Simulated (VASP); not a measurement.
# GaAs: GW quasiparticle gap, part 3 of 4

Aim: the quasiparticle gap of GaAs, and what it costs to get it. The cell is of the wurtzite type, one of the forms listed for this formula. The start is a computed cell from the Materials Project.

VASP 6.6.1, plane waves and PAW; the level of theory is named at each step.

So far, gap on the k-mesh (eV): step 4 (empty bands, PAW datasets [As_GW, Ga_d_GW], pseudo set GW …) 0.255.

### Step 5. G0W0, pseudo set GW light

This step: G0W0 on LDA; plane waves and PAW (As_GW, Ga_d_GW) (VASP 6.6.1).

One pass of GW corrects the levels to first order, with G and W from the starting orbitals.

INCAR reads:

```
SYSTEM = GaAs
PREC = Accurate
ENCUT = 430
ISMEAR = 0
SIGMA = 0.01
LREAL = .FALSE.
GGA = CA
NBANDS = 504
ALGO = EVGW0
NELMGW = 1
ENCUTGW = 180
NOMEGA = 48
PRECFOCK = Fast
NBANDSGW = 32
LWAVE = .FALSE.
LCHARG = .FALSE.
```

POSCAR reads:

```
GaAs
1.0
    3.9935904432      0.0000000000      0.0000000000
   -1.9967952216      3.4585507761      0.0000000000
    0.0000000000      0.0000000000      6.5861091900
As Ga
2 2
Direct
    0.6666666667      0.3333333333      0.8740159000
    0.3333333333      0.6666666667      0.3740159000
    0.6666666667      0.3333333333      0.4999841000
    0.3333333333      0.6666666667      0.9999841000
```

KPOINTS reads:

```
Automatic mesh
0
Gamma
3 3 2
0 0 0
```

The projector-augmented-wave data sets are As_GW and Ga_d_GW (LDA family, release 64).

Started as:

```bash
$ mpirun -np 8 vasp_std
```

The program printed:

```text
[banner, memory and clock lines left out]
running    8 mpi-ranks, on    1 nodes
 distrk:  each k-point on    8 cores,    1 groups
 distr:  one band on    1 cores,    8 groups

 POSCAR found type information on POSCAR AsGa
 POSCAR found :  2 types and       4 ions
 [... a notice as in an earlier step ...]

|                                                                             |
|           W    W    AA    RRRRR   N    N  II  N    N   GGGG   !!!           |
|           W    W   A  A   R    R  NN   N  II  NN   N  G    G  !!!           |
|           W    W  A    A  R    R  N N  N  II  N N  N  G       !!!           |
|           W WW W  AAAAAA  RRRRR   N  N N  II  N  N N  G  GGG   !            |
|           WW  WW  A    A  R   R   N   NN  II  N   NN  G    G                |
|           W    W  A    A  R    R  N    N  II  N    N   GGGG   !!!           |
|                                                                             |
|     The default for ENCUTGWSOFT is different in this version of VASP.       |
|     please manually set ENCUTGWSOFT =180 in the INCAR file.                 |
|                                                                             |

 LDA part: xc-table for (Slater(with rela. corr.)+CA(PZ))
 , standard interpolation
 found WAVECAR, reading the header
 POSCAR, INCAR and KPOINTS ok, starting setup
 FFT: planning ... GRIDC
 FFT: planning ... GRID_SOFT
 FFT: planning ... GRID
 reading WAVECAR
 the WAVECAR file was read successfully
 initial charge from wavefunction
 available memory per node:     31.60 GB, setting MAXMEM to     32361

 The Fermi energy was updated, please check that it is located mid-gap
 values below the HOMO (VB) or above the LUMO (CB) will cause erroneous energies
 E-fermi :   3.9329

 calculate exact exchange contribution
 the WAVEDER file was read successfully
|                                                                             |
|           W    W    AA    RRRRR   N    N  II  N    N   GGGG   !!!           |
|           W    W   A  A   R    R  NN   N  II  NN   N  G    G  !!!           |
|           W    W  A    A  R    R  N N  N  II  N N  N  G       !!!           |
|           W WW W  AAAAAA  RRRRR   N  N N  II  N  N N  G  GGG   !            |
|           WW  WW  A    A  R   R   N   NN  II  N   NN  G    G                |
|           W    W  A    A  R    R  N    N  II  N    N   GGGG   !!!           |
|                                                                             |
|     Automatic setting of frequency mesh for GW failed. Frequency mesh       |
|     properly not suitable for determining QP energies. Consider             |
|     increasing number of kpoints.                                           |
|                                                                             |

energies w=
    0.000    0.000    0.311    0.000    0.620    0.000    0.927    0.000
    1.230    0.000    1.528    0.000    1.822    0.000    2.110    0.000
    2.393    0.000    2.671    0.000    2.943    0.000    3.211    0.000
    3.476    0.000    3.737    0.000    3.996    0.000    4.254    0.000
    4.512    0.000    4.771    0.000    5.032    0.000    5.296    0.000
    5.565    0.000    5.841    0.000    6.125    0.000    6.419    0.000
    6.725    0.000    7.046    0.000    7.385    0.000    7.746    0.000
    8.132    0.000    8.549    0.000    9.002    0.000    9.502    0.000
   10.054    0.000   10.674    0.000   11.378    0.000   12.185    0.000
   13.124    0.000   14.237    0.000   15.575    0.000   17.223    0.000
   19.304    0.000   22.016    0.000   25.693    0.000   30.960    0.000
   39.112    0.000   53.362    0.000   84.477    0.000  204.675    0.000
 responsefunction array rank=     528
 LDA part: xc-table for (Slater(with rela. corr.)+CA(PZ))
 , standard interpolation

 min. memory requirement per mpi rank    351.2 MB, per node   2809.8 MB

 allocating   6 responsefunctions rank=   528
 shmem allocating  48 responsefunctions rank=   528
 response function shared by NCSHMEM nodes    1
 Doing            6  frequencies on each core in blocks of           48
NQ=   1    0.0000    0.0000    0.0000,
|.........|.........|.........|.........|.........|.........|.........|.........
 performed        508000 updates of chi_q(r,r)
 total number of BLAS operations       1121.16 Gflops
NQ=   2    0.3333   -0.0000    0.0000,
|.........|.........|.........|.........|.........|.........|.........|.........
 performed       1403000 updates of chi_q(r,r)
 total number of BLAS operations       2855.38 Gflops
NQ=   3    0.3333    0.3333    0.0000,
|.........|.........|.........|.........|.........|.........|.........|.........
 performed       2040000 updates of chi_q(r,r)
 total number of BLAS operations       4089.88 Gflops
NQ=   4    0.0000    0.0000    0.5000,
|.........|.........|.........|.........|.........|.........|.........|.........
 performed       2548000 updates of chi_q(r,r)
 total number of BLAS operations       5082.55 Gflops
NQ=   5    0.3333   -0.0000    0.5000,
|.........|.........|.........|.........|.........|.........|.........|.........
 performed       3443000 updates of chi_q(r,r)
 total number of BLAS operations       6887.98 Gflops
NQ=   6    0.3333    0.3333    0.5000,
|.........|.........|.........|.........|.........|.........|.........|.........
 performed       4080000 updates of chi_q(r,r)
 total number of BLAS operations       8152.78 Gflops
 resolving degeneracies of screened two electron integrals

 calculate QP shifts <psi_nk| G(iteration)W_0 |psi_nk>: iteration 1
 entering main loop
```

It took 55 s on 8 MPI ranks of Intel Xeon 6975P-C (Granite Rapids), shared host; peak memory 3.3 GiB.

From OUTCAR (step 5):

```text
   k-points           NKPTS =      6   k-points in BZ     NKDIM =     18   number of bands    NBANDS=    504

   NELECT =      36.0000    total number of electrons

 E-fermi :   3.9329

 QP shifts <psi_nk| G(iteration)W_0 |psi_nk>: iteration 1
 for sc-GW calculations column KS-energies equals QP-energies in previous step
 and V_xc(KS)=  KS-energies - (<T + V_ion + V_H > + <T+V_H+V_ion>^1  + <V_x>^1)
 k-point   1 :       0.0000    0.0000    0.0000
  band No.  KS-energies  QP-energies   sigma(KS)   V_xc(KS)     V^pw_x(r,r')   Z            occupation Imag(sigma)
    ...
     15       2.5435       2.1339     -12.1962     -11.6504     -13.8583       0.7504       2.0000      -0.0532
     16       3.6045       3.3557     -12.3542     -12.0271     -13.3183       0.7603       2.0000      -0.0747
     17       3.8054       3.4696     -12.5918     -12.1507     -13.8922       0.7613       2.0000      -0.0625
     18       3.8054       3.4696     -12.5918     -12.1507     -13.8922       0.7613       2.0000      -0.0625
     19       4.0605       4.6688     -11.2148     -12.0091      -7.1171       0.7659       0.0000      -0.3062
     20       4.3100       4.6917     -10.2554     -10.7520      -6.0367       0.7686       0.0000      -0.2659
     21       7.1747       7.3119     -10.0459     -10.2268      -5.4744       0.7590       0.0000      -0.2338
     22       7.1747       7.3119     -10.0459     -10.2268      -5.4744       0.7590       0.0000      -0.2338
    ...

 k-point   2 :       0.3333   -0.0000    0.0000
  band No.  KS-energies  QP-energies   sigma(KS)   V_xc(KS)     V^pw_x(r,r')   Z            occupation Imag(sigma)
    ...
     15      -0.4983      -0.8898     -10.9159     -10.3809     -13.2305       0.7316       2.0000       0.0323
     16       1.3342       0.9082     -11.7030     -11.1295     -13.6439       0.7429       2.0000      -0.0362
     17       2.1251       1.8226     -11.5524     -11.1509     -12.7964       0.7534       2.0000      -0.0697
     18       2.8228       2.4498     -12.2404     -11.7453     -13.7211       0.7536       2.0000      -0.0575
     19       5.1664       5.3338      -9.5848      -9.8022      -5.4032       0.7699       0.0000      -0.2251
     20       6.0337       6.3998     -10.5272     -11.0093      -6.1522       0.7596       0.0000      -0.2520
     21       7.6410       7.7666      -9.7156      -9.8812      -5.1229       0.7583       0.0000      -0.2278
     22       8.2698       8.4036      -9.9918     -10.1680      -5.2436       0.7597       0.0000      -0.2480
    ...

[... 8 parts as in an earlier step ...]

[... 5 further parts left out ...]
```

Numbers from this step:

* quasiparticle gap on the mesh: 1.199 eV
* smallest direct quasiparticle gap on the mesh: 1.199 eV
* gap of the starting orbitals on the mesh: 0.2551 eV

GW takes the gap from 0.255 to 1.199 eV. Spin-orbit coupling is left out. The value holds for 504 bands, ENCUTGW = 180 eV and this mesh, and isn't shown to be converged in them. VASP warns that the automatic setting of its frequency mesh failed and advises more k points, so the value is in doubt.

### Step 6. Another starting point

This step: LDA; plane waves and PAW (As_sv_GW, Ga_sv_GW) (VASP 6.6.1).

To see what the semicore shells do, the chain is made again with data sets that hold them, at their higher cutoff. EDIFF is tight for accurate orbitals, and a narrow smearing avoids fractional occupations.

INCAR reads:

```
SYSTEM = GaAs
PREC = Accurate
ENCUT = 440
EDIFF = 1E-08
NELM = 100
ISMEAR = 0
SIGMA = 0.01
LREAL = .FALSE.
ALGO = Normal
GGA = CA
NBANDS = 54
LORBIT = 11
LWAVE = .TRUE.
LCHARG = .FALSE.
KPAR = 2
```

POSCAR is that of step 5.

KPOINTS is that of step 5.

PAW data sets: As_sv_GW and Ga_sv_GW (LDA family, release 64).

Started as:

```bash
$ mpirun -np 8 vasp_std
```

The program printed:

```text
[banner, memory and clock lines left out]
running    8 mpi-ranks, on    1 nodes
 distrk:  each k-point on    4 cores,    2 groups
 distr:  one band on    1 cores,    4 groups

 POSCAR found type information on POSCAR AsGa
 POSCAR found :  2 types and       4 ions
 [... a notice as in an earlier step ...]

 LDA part: xc-table for (Slater(with rela. corr.)+CA(PZ))
 , standard interpolation
|                                                                             |
|           W    W    AA    RRRRR   N    N  II  N    N   GGGG   !!!           |
|           W    W   A  A   R    R  NN   N  II  NN   N  G    G  !!!           |
|           W    W  A    A  R    R  N N  N  II  N N  N  G       !!!           |
|           W WW W  AAAAAA  RRRRR   N  N N  II  N  N N  G  GGG   !            |
|           WW  WW  A    A  R   R   N   NN  II  N   NN  G    G                |
|           W    W  A    A  R    R  N    N  II  N    N   GGGG   !!!           |
|                                                                             |
|     The number of bands has been changed from the values supplied in [...]  |
|     The orbitals not found in the WAVECAR file will be initialized with     |
|     random numbers, which is usually adequate. For correlated               |
|     calculations, however, you should redo the groundstate calculation.     |
|     I found NBANDS = 54. Now, NBANDS = 56.                                  |
|                                                                             |

 POSCAR, INCAR and KPOINTS ok, starting setup
 FFT: planning ... GRIDC
 FFT: planning ... GRID_SOFT
 FFT: planning ... GRID
 WAVECAR not read
 entering main loop
       N       E                     dE             d eps       ncg     rms          rms(c)
DAV:   1     0.186451217684E+04    0.18645E+04   -0.47130E+04  1168   0.151E+04
DAV:   2     0.587161421977E+03   -0.12774E+04   -0.12392E+04  1144   0.388E+03
DAV:   3     0.527257854644E+02   -0.53444E+03   -0.52640E+03  1320   0.859E+02
[... 5 lines left out ...]
DAV:   9    -0.184942932211E+02   -0.16389E-02   -0.23296E-02  1344   0.440E+00    0.573E-02
DAV:  10    -0.184947859638E+02   -0.49274E-03   -0.47314E-03  1248   0.224E+00    0.279E-02
DAV:  11    -0.184948957168E+02   -0.10975E-03   -0.10540E-03  1184   0.109E+00    0.640E-03
DAV:  12    -0.184949209671E+02   -0.25250E-04   -0.26631E-04  1328   0.437E-01    0.247E-03
DAV:  13    -0.184949275626E+02   -0.65955E-05   -0.66249E-05  1320   0.203E-01    0.865E-04
DAV:  14    -0.184949293837E+02   -0.18211E-05   -0.18377E-05  1248   0.102E-01    0.361E-04
DAV:  15    -0.184949299584E+02   -0.57468E-06   -0.57482E-06  1120   0.541E-02    0.110E-04
DAV:  16    -0.184949301501E+02   -0.19170E-06   -0.19339E-06   792   0.267E-02    0.380E-05
DAV:  17    -0.184949302142E+02   -0.64101E-07   -0.63794E-07   768   0.145E-02    0.291E-05
DAV:  18    -0.184949302376E+02   -0.23378E-07   -0.23415E-07   712   0.888E-03    0.180E-05
DAV:  19    -0.184949302458E+02   -0.82291E-08   -0.86203E-08   656   0.512E-03
   1 F= -.18494930E+02 E0= -.18494930E+02  d E =-.731455E-41
 writing wavefunctions
```

Wall time 4.4 s (8 MPI ranks); peak memory 1.2 GiB; 27 s of CPU time.

Parts of OUTCAR (step 6):

```text
   k-points           NKPTS =      6   k-points in BZ     NKDIM =      6   number of bands    NBANDS=     56

   ENCUT  =  440.0 eV  32.34 Ry    5.69 a.u.   6.83  6.83 11.26*2*pi/ulx,y,z

   NELECT =      88.0000    total number of electrons

 E-fermi :   3.8004

 k-point     1 :       0.0000    0.0000    0.0000
  band No.  band energies     occupation
    ...
     40       2.4468      2.00000
     41       2.4468      2.00000
     42       3.5053      2.00000
     43       3.7070      2.00000
     44       3.7070      2.00000
     45       3.9539      0.00000
     46       4.2131      0.00000
     47       7.0855      0.00000
     48       7.0855      0.00000
     49       7.4335      0.00000
    ...

  Total       -1.5331496     -1.5331496     -3.3041239      0.0000000      0.0000000      0.0000000
  in kB      -27.0027816    -27.0027816    -58.1942793      0.0000000      0.0000000      0.0000000
  external PRESSURE =     -37.3999475 kB  Pullay stress =       0.0000000 kB

 POSITION                                       TOTAL-FORCE (eV/Angst)
 -----------------------------------------------------------------------------------
      1.99680      1.15285      5.75636         0.000000     -0.000000     -0.043632
     -0.00000      2.30570      2.46331         0.000000      0.000000     -0.043632
      1.99680      1.15285      3.29295        -0.000000      0.000000      0.043632
     -0.00000      2.30570      6.58600         0.000000     -0.000000      0.043632
 -----------------------------------------------------------------------------------
    total drift:                               -0.000000     -0.000001     -0.001534

  FREE ENERGIE OF THE ION-ELECTRON SYSTEM (eV)
  ---------------------------------------------------
  free  energy   TOTEN  =       -18.4949302458 eV

  energy  without entropy=      -18.4949302458  energy(sigma->0) =      -18.49493025

[... 6 parts as in an earlier step ...]

[... 9 further parts left out ...]
```

Numbers from this step:

| Item | Value |
| --- | --- |
| free energy (TOTEN) | -18.49 eV |
| Fermi energy | 3.800 eV |
| pressure | -3.740 GPa |
| gap on the k-mesh | 0.2469 eV |
| least direct gap on the k-mesh | 0.2469 eV |

The run ends at a pressure of -3.74 GPa, with forces up to 0.044 eV/Å.

### Step 7. Empty bands, pseudo set GW sv

The empty bands are made again, for the run that follows.

INCAR reads:

```
SYSTEM = GaAs
PREC = Accurate
ENCUT = 440
ISMEAR = 0
SIGMA = 0.01
LREAL = .FALSE.
GGA = CA
NBANDS = 504
ALGO = Exact
NELM = 1
LWAVE = .TRUE.
LCHARG = .FALSE.
LOPTICS = .TRUE.
NEDOS = 1000
CSHIFT = 0.1
```

POSCAR is that of step 6.

KPOINTS is that of step 6.

Started as:

```bash
$ mpirun -np 8 vasp_std
```

The program printed:

```text
[banner, memory and clock lines left out]
running    8 mpi-ranks, on    1 nodes
[...]
[... a notice as in an earlier step ...]

 LDA part: xc-table for (Slater(with rela. corr.)+CA(PZ))
 , standard interpolation
 found WAVECAR, reading the header
  number of bands has changed, file:    56 present:   504
  trying to continue reading WAVECAR, but it might fail
 POSCAR, INCAR and KPOINTS ok, starting setup
[...]
reading WAVECAR
 random initialization beyond band           56
 the WAVECAR file was read successfully
 initial charge from wavefunction
 entering main loop
       N       E                     dE             d eps       ncg     rms          rms(c)
DIA:   1    -0.184949302516E+02   -0.18495E+02    0.00000E+00     0   0.000E+00
   1 F= -.18494930E+02 E0= -.18494930E+02  d E =-.310293E-41
 writing wavefunctions
 optical routines
 imaginary and real dielectric function
 recalculating local potential from charge density
 direction            1
 direction            2
 direction            3
```

The job ended after 12 s (8 MPI ranks; peak memory 1.9 GiB).

Parts of OUTCAR (step 7):

```text
  Total       -1.5417150     -1.5417150     -3.3128185      0.0000000      0.0000000      0.0000000
  in kB      -27.1536409    -27.1536409    -58.3474143      0.0000000      0.0000000      0.0000000
  external PRESSURE =     -37.5515654 kB  Pullay stress =       0.0000000 kB

 POSITION                                       TOTAL-FORCE (eV/Angst)
 -----------------------------------------------------------------------------------
      1.99680      1.15285      5.75636         0.000000     -0.000000     -0.043692
     -0.00000      2.30570      2.46331        -0.000000      0.000000     -0.043692
      1.99680      1.15285      3.29295         0.000000      0.000000      0.043692
     -0.00000      2.30570      6.58600         0.000000      0.000000      0.043692
 -----------------------------------------------------------------------------------
    total drift:                               -0.000000     -0.000001     -0.001814

  FREE ENERGIE OF THE ION-ELECTRON SYSTEM (eV)
  ---------------------------------------------------
  free  energy   TOTEN  =       -18.4949302516 eV

  energy  without entropy=      -18.4949302516  energy(sigma->0) =      -18.49493025

[... 2 parts as in an earlier step ...]

[... 1 further part left out ...]
[key lines of the parts left out:]
E-fermi :   3.8603
```

### Rerun on a finer frequency grid

The log of the run of step 5 holds a warning that should have been acted on:

```text
 -----------------------------------------------------------------------------
|                                                                             |
|           W    W    AA    RRRRR   N    N  II  N    N   GGGG   !!!           |
|           W    W   A  A   R    R  NN   N  II  NN   N  G    G  !!!           |
|           W    W  A    A  R    R  N N  N  II  N N  N  G       !!!           |
|           W WW W  AAAAAA  RRRRR   N  N N  II  N  N N  G  GGG   !            |
|           WW  WW  A    A  R   R   N   NN  II  N   NN  G    G                |
|           W    W  A    A  R    R  N    N  II  N    N   GGGG   !!!           |
|                                                                             |
|     Automatic setting of frequency mesh for GW failed. Frequency mesh       |
|     properly not suitable for determining QP energies. Consider             |
|     increasing number of kpoints.                                           |
|                                                                             |
 -----------------------------------------------------------------------------
```

The input set NOMEGA = 48 and nothing else about the grid, which reaches 205 eV with a spacing of 0.55 eV near 10 eV. Its first step, 0.31 eV, is too large beside a starting gap of 0.26 eV. The warning suggests more k points, but the grid itself can be refined on the same mesh. Unless CSHIFT is set, fewer frequencies also mean a wider broadening of the response, and a wide broadening shifts the quasiparticle levels.

The rerun takes more frequencies, sets the end of the grid's dense part (OMEGAMAX), and fixes CSHIFT so that grid and broadening can be tested one at a time. After a fresh ground state and empty bands, the GW step runs with these changes:

```diff
-NOMEGA = 48
+NOMEGA = 384
+MAXMEM = 1400
+OMEGAMAX = 30
+CSHIFT = 0.2
```

MAXMEM only caps each rank's memory. Started by `mpirun -np 14 vasp_std`, it gives these band edges in OUTCAR:

```text
 k-point   1 :       0.0000    0.0000    0.0000
  band No.  KS-energies  QP-energies   sigma(KS)   V_xc(KS)     V^pw_x(r,r')   Z            occupation Imag(sigma)
    ...
     18       3.8054       3.5004     -12.5522     -12.1507     -13.8922       0.7597       2.0000       0.0030
     19       4.0605       4.6710     -11.2137     -12.0091      -7.1171       0.7676       0.0000      -0.0601
```

One finer run alone wouldn't show convergence, so it is part of a series:

| run | NOMEGA | OMEGAMAX (eV) | CSHIFT (eV) | spacing near 10 eV (eV) | grid warning | gap (eV) | wall time |
| --- | --- | --- | --- | --- | --- | --- | --- |
| first run | 48 | default | default | 0.55 | yes | 1.199 | 55 s |
| the same again | 48 | default | default | 0.55 | yes | 1.199 | 95 s |
| test | 192 | 30 | 0.4 | 0.12 | yes | 1.189 | 2.7 min |
| test | 192 | 30 | 0.2 | 0.12 | yes | 1.177 | 2.7 min |
| rerun | 384 | 30 | 0.2 | 0.10 | no | 1.171 | 4.4 min |

Doubling the grid from 192 to 384 points moves the gap by 7 meV, and the warning is gone. By the logs the larger grid is hardly any finer near 10 eV, so it doesn't test the spacing there. Halving the broadening from 0.4 to 0.2 eV moves it by 11 meV. Apart from that spacing, that leaves about 0.02 eV of doubt from the frequency integration. Differences are taken before rounding. The first run was on 8 MPI ranks of Intel Xeon 6975P-C (Granite Rapids), shared host. The new runs used another build of VASP 6.6.1, on 14 MPI ranks of AMD EPYC (Zen 4) in a virtual machine, shared host.

The gap goes from 1.199 to 1.171 eV. So the coarse grid happened to matter little here, which only the rerun could show. Convergence in the bands, the response cutoff and the k mesh is a separate matter, which this test doesn't settle.

(Part 3 of 4 ends here.)

[Lines on the potential files, build, host, timing and source positions are cut from VASP's logs without a mark.]

[Logs are printed without paths, hosts, clocks, repeated set-up lines and the standing remarks that a program may print on its own settings, such as how far it seeks lower states.]

[Hosts, paths, dates, database ids (printed as entryN), source tags and the programs' standing remarks are cut or masked in the printed files.]

[Pressures printed for these runs are not shown converged in the cutoff: they can be off by several GPa and have the wrong sign.]

[In band tables of VASP the shares of atoms and orbitals are scaled to a sum of 1 inside the atoms' spheres.]
